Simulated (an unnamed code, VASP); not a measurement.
# TiS2: VASP beside the unnamed code

One calculation is typed for both programs; each brings its own data sets. How far apart do they land? The cell is taken from a series of runs on this material, whose earlier steps may have relaxed, scaled, displaced or heated it; both programs get it as it stands.

Method: plane waves, with VASP 6.6.1 beside it; LDA, in the unnamed code.

### 1. The starting structure

The cell holds 3 atoms: 1 Ti and 2 S. Cell: a = 3.486 Å, b = 3.486 Å, c = 29.504 Å, α = 90.0°, β = 90.0°, γ = 120.0°. Vacuum lies along c.

As a file:

```cif
data_structure
_symmetry_space_group_name_H-M 'P 1'
_symmetry_Int_Tables_number 1
_cell_length_a 3.4861
_cell_length_b 3.4861
_cell_length_c 29.5040
_cell_angle_alpha 90.000
_cell_angle_beta 90.000
_cell_angle_gamma 120.000
_cell_volume 310.52
loop_
_atom_site_label
_atom_site_type_symbol
_atom_site_fract_x
_atom_site_fract_y
_atom_site_fract_z
_atom_site_occupancy
Ti1 Ti 0.00000 0.00000 0.33894 1
S2 S 0.33333 0.66667 0.38441 1
S3 S 0.66667 0.33333 0.29346 1
```

### 2. The unnamed code: zone-centre phonons, LDA

The unnamed code runs on its PAW soft_1 files.

Second derivatives magnify differences that forces hide, and they need a tight electronic threshold.

File input.yaml:

```yaml
crystal:
  lattice:
    - [3.4861046551, 0.0, 0.0]
    - [-1.7430523276, 3.0190551916, 0.0]
    - [0.0, 0.0, 29.504]
  atoms:
    - { symbol: Ti, position: [0.0, 0.0, 0.3389370933] }
    - { symbol: S, position: [0.3333333333, 0.6666666667, 0.384413564] }
    - { symbol: S, position: [0.6666666667, 0.3333333333, 0.2934606226] }
  periodic: [true, true, false]
kpoints:
  mp_grid: { grid: [15, 15, 1] }
hamiltonian:
  xc: lda
  pseudopotentials: { kind: paw, paw: { folder: soft_1 }, xc_functional: pbe }
scf:
  occupations: { method: fixed }
output:
  eigenvalues: true
phonons:
  method: dfpt
```

Launch:

```
> dft run input.yaml --threads 4 --pin off --max-ram 16384MiB --backend cpu --events-out ev --progress --plain --runs-dir out
```

Numbers of over 12 decimals in the logs are rounded to 6 here.

Log:

```text
Warning: crystal.symmetry: narrowed to the stabiliser of the run's FFT grids — unitary ops 12 → 6. A phonons.method: dfpt run fills in the rows of the dynamical matrix that it does not solve by its symmetry operations, which is exact only for operations that map its FFT grids onto themselves: filled in by any other, the frequencies could depend on the order in which like atoms are typed, or, by more than the grids' own error, on where the crystal sits among the grids' points. Excluded: 6 operations. The run can therefore solve more perturbations, solve them on more k-points, or both, and cost more. [rest of the remark cut]
Engine: dft, aarch64-unknown-linux-gnu
Pseudopotentials: kind: paw
Pseudopotential: Ti, paw, valence charge 12, recommended cutoff 420 eV (normal), soft_1/Ti.paw
Pseudopotential: S, paw, valence charge 6, recommended cutoff 420 eV (normal), soft_1/S.paw
Functional definition: SPW92
  exchange = slater_x
  correlation = pw_c
Crystal: 3 atoms, lattice volume = 310.522 Å³
Basis set: ecut = 420 eV, 6033 PW (Γ), exchange–correlation on 48×48×400 points (8 copies of the dense FFT grid, shifted against one another)
Bands: 16, of which v1, the nominal top of the filled ones, is band 12 counted from 1 (11 counted from 0)
Symmetry: 12 space group operations
k-points: 64 of 225 (irreducible under 2 space group operations, time reversal used)
Non-local potential: Ti, projectors of the file, l = 0: 3, l = 1: 2, l = 2: 3, l = 3: 1
Non-local potential: S, projectors of the file, l = 0: 2, l = 1: 2, l = 2: 1
PAW form: soft (Blöchl's): semilocal exchange-correlation on the pseudo side does not see the compensation charge
PAW frozen core: Ti, regenerated for the run's functional, and the local potential with it (the file was generated under x = pbe(κ = 0.804, μ = 0.219515), c = pbe(β = 0.066725))
PAW frozen core: S, regenerated for the run's functional, and the local potential with it (the file was generated under x = pbe(κ = 0.804, μ = 0.219515), c = pbe(β = 0.066725))
PAW one-centre angular grid: Ti, 590 points (default); XC on 64 Gauss nodes
PAW one-centre angular grid: S, 110 points (default); XC on 64 Gauss nodes
Initial density: superposition of atomic densities (neutral atoms: chi_scale 0, normalization atom)
Initial wavefunctions: pseudopotential atomic-orbital guess
Functional: x = slater, c = lda
SCF iter   1: F=—  HF=-4194.196015 eV  |F-HF|=—  |Δ(HF+E_count)|=         —  Δρ=3.14e-2  dr2=3.96e0  ethr=3.10e-3  ⟨swp⟩=7.6  Hψ=7081  notcnv=0  defer=98
preconditioner: auto → none  [insulator: Δε(μ)=1.374 eV  Ē_g=7.726 eV  n_scr=16 (ndim 8)  ℏωp=8.4 eV  f_vac=0.767  ε∞_Penn≈2.2]
SCF iter   2: F=—  HF=-4195.050572 eV  |F-HF|=—  |Δ(HF+E_count)|=   8.55e-1  Δρ=6.99e-2  dr2=2.75e1  ethr=3.10e-3  ⟨swp⟩=5.6  Hψ=3890  notcnv=0  defer=81  recentre
SCF iter   3: F=—  HF=-4193.659396 eV  |F-HF|=—  |Δ(HF+E_count)|=    1.39e0  Δρ=2.41e-2  dr2=2.51e0  ethr=3.10e-3  ⟨swp⟩=5.1  Hψ=3281  notcnv=0  defer=98
SCF iter   4: F=—  HF=-4193.240148 eV  |F-HF|=—  |Δ(HF+E_count)|=   4.19e-1  Δρ=9.68e-3  dr2=4.07e-1  ethr=3.10e-3  ⟨swp⟩=4.4  Hψ=2790  notcnv=0  defer=80
SCF iter   5: F=—  HF=-4193.241670 eV  |F-HF|=—  |Δ(HF+E_count)|=   1.52e-3  Δρ=9.71e-3  dr2=5.06e-1  ethr=1.69e-3  ⟨swp⟩=4.8  Hψ=2477  notcnv=0  defer=123
SCF iter   6: F=—  HF=-4193.205718 eV  |F-HF|=—  |Δ(HF+E_count)|=   3.60e-2  Δρ=6.37e-3  dr2=2.20e-1  ethr=1.69e-3  ⟨swp⟩=2.2  Hψ=1498  notcnv=0  defer=106
SCF iter   7: F=—  HF=-4193.182613 eV  |F-HF|=—  |Δ(HF+E_count)|=   2.31e-2  Δρ=3.08e-3  dr2=5.10e-2  ethr=9.18e-4  ⟨swp⟩=2.1  Hψ=1414  notcnv=0  defer=104
SCF iter   8: F=—  HF=-4193.179063 eV  |F-HF|=—  |Δ(HF+E_count)|=   3.55e-3  Δρ=4.88e-4  dr2=1.37e-3  ethr=2.13e-4  ⟨swp⟩=3.4  Hψ=1880  notcnv=0  defer=127
SCF iter   9: F=—  HF=-4193.179187 eV  |F-HF|=—  |Δ(HF+E_count)|=   1.24e-4  Δρ=2.10e-4  dr2=3.05e-4  ethr=5.72e-6  ⟨swp⟩=2.9  Hψ=1955  notcnv=0  defer=127
SCF iter  10: F=—  HF=-4193.179158 eV  |F-HF|=—  |Δ(HF+E_count)|=   2.84e-5  Δρ=1.23e-4  dr2=2.61e-5  ethr=1.27e-6  ⟨swp⟩=3.0  Hψ=1994  notcnv=0  defer=127
SCF iter  11: F=—  HF=-4193.179145 eV  |F-HF|=—  |Δ(HF+E_count)|=   1.31e-5  Δρ=6.79e-5  dr2=1.21e-5  ethr=1.09e-7  ⟨swp⟩=3.0  Hψ=2094  notcnv=0  defer=126
SCF iter  12: F=—  HF=-4193.179143 eV  |F-HF|=—  |Δ(HF+E_count)|=   1.89e-6  Δρ=3.66e-6  dr2=4.07e-8  ethr=5.05e-8  ⟨swp⟩=2.2  Hψ=1833  notcnv=0  defer=123
SCF iter  13: F=—  HF=-4193.179118 eV  |F-HF|=—  |Δ(HF+E_count)|=   2.55e-5  Δρ=1.53e-6  dr2=4.55e-9  ethr=1.70e-10  ⟨swp⟩=4.2  Hψ=2438  notcnv=0  defer=93
SCF iter  14: F=—  HF=-4193.179118 eV  |F-HF|=—  |Δ(HF+E_count)|=  1.38e-10  Δρ=1.36e-6  dr2=4.43e-9  ethr=1.89e-11  ⟨swp⟩=3.0  Hψ=1905  notcnv=0  defer=93
SCF iter  15: F=—  HF=-4193.179118 eV  |F-HF|=—  |Δ(HF+E_count)|=  5.75e-10  Δρ=6.02e-7  dr2=8.11e-10  ethr=1.85e-11  ⟨swp⟩=2.4  Hψ=1629  notcnv=0  defer=93
SCF iter  16: F=-4193.179118 eV  HF=-4193.179118 eV  |F-HF|=1.64e-11  |Δ(HF+E_count)|=  9.09e-12  Δρ=1.33e-7  dr2=3.19e-11  ethr=1.00e-12  ⟨swp⟩=16.7  Hψ=11902  notcnv=0
SCF 1 converged in 16 iterations: F = -4193.179118 eV  dr2 = 3.19e-11
  greatest PAW one-centre occupation: 0.998 electrons in one spin orbital (limit 2), on the Ti atom at site 0 (counted from 0), in its partial waves of l = 0
DFPT response loops at Γ: preconditioner auto → none (the input reference at scf.mixing.eps_inf says where Resta's filter doesn't serve); β = 0.50; Broyden in place of MSR1
SCF converged after 16 iterations
Free energy (F): -4193.179118 eV
Harris-Foulkes:  -4193.179118 eV  (|F-HF|=1.64e-11)
Internal energy: -4193.179118 eV  (E = F + TS)
E sigma→0 (E₀):  -4193.179118 eV
Fermi energy:    -6.170823 eV
--- Per-component energies (eV) ---
  E_band       = -544.210236
  E_kinetic    = 489.617119
  E_local      = -31679.766955  (includes V_loc(G=0)·N_el)
  E_nonlocal   = 134.231533
  E_hartree    = 15507.295552
  E_xc         = -290.993769
  E_vxc        = -310.197692  (∫ρ·V_xc dr)
  E_paw        = -2146.034338  (= ΣΔE_a)
  E_vpaw       = -192.685033  (= ΣTr[D̂ρ^β])
  E_aug_tail   = -0.000078  (compensation charges beyond the density's cutoff)
  E_ewald      = 13791.839473
  E_core_change = 0.632346  (= ΣΔE_core)
  E_smearing   = -0.000000  (= −TS)
  E_closure    = 0.000000  (closes the sum)
  Σ components = -4193.179118   (vs F -4193.179118, Δ=0.00e0)
--- Band table (eV; the first three rows and the last of 64) ---
  k-point 0: bands = [... 8 lower, -9.1243, -7.2031, -6.1708, -6.1708, -5.7632, -5.7632, -4.8469, -2.3113]
  k-point 1: bands = [... 8 lower, -9.1013, -7.0800, -6.6534, -6.4678, -5.5867, -5.4744, -4.7657, -2.5388]
  k-point 2: bands = [... 8 lower, -9.0386, -7.4682, -6.8710, -6.8428, -5.5340, -5.1059, -4.5973, -2.9548]
  k-point 63: bands = [... 8 lower, -9.0774, -8.8043, -8.5603, -7.5146, -5.2317, -4.6870, -4.5950, -3.2041]
--- Phonons (Γ-DFPT): 6 representative perturbations + reference, on 64 of 225 k-points (Σ response iterations 29) ---
  ASR residual: 8.644e-5 → 0.000e0 eV/Å²; symmetrization residual: 1.157e-5 eV/Å²
  The last average, over the group as it would stand without the narrowing to the FFT grids, took up to 1.436e-6 eV/Å² of the zone centre's force constants
  ASR residual per site (eV/Å²): 8.64e-5 1.22e-5 1.50e-5
  Γ frequencies (cm⁻¹): 0.00 0.00 0.00 100.47 100.47 245.46 245.46 313.04 343.88
  non-analytic LO–TO correction: not included (Born effective charges unavailable; polar crystals: no LO–TO splitting at Γ)
```

Wall time 61 s (4 threads of Arm Neoverse V1, shared host); peak memory 1.3 GiB.

Reading the cycles: dr2 is the Hartree energy of the density residual (eV), the measure of convergence; HF is the Harris–Foulkes estimate of the energy, which meets the free energy F at convergence.

(Continued in part 2 of 2.)

[Lines on the potential files, build, host, timing and source positions are cut from VASP's logs without a mark.]

[Logs are printed without paths, hosts, clocks, repeated set-up lines and the standing remarks that a program may print on its own settings, such as how far it seeks lower states.]

[Hosts, paths, dates, database ids (printed as entryN), source tags and the programs' standing remarks are cut or masked in the printed files.]

[VASP runs that did not converge can be left out without a line of their own.]
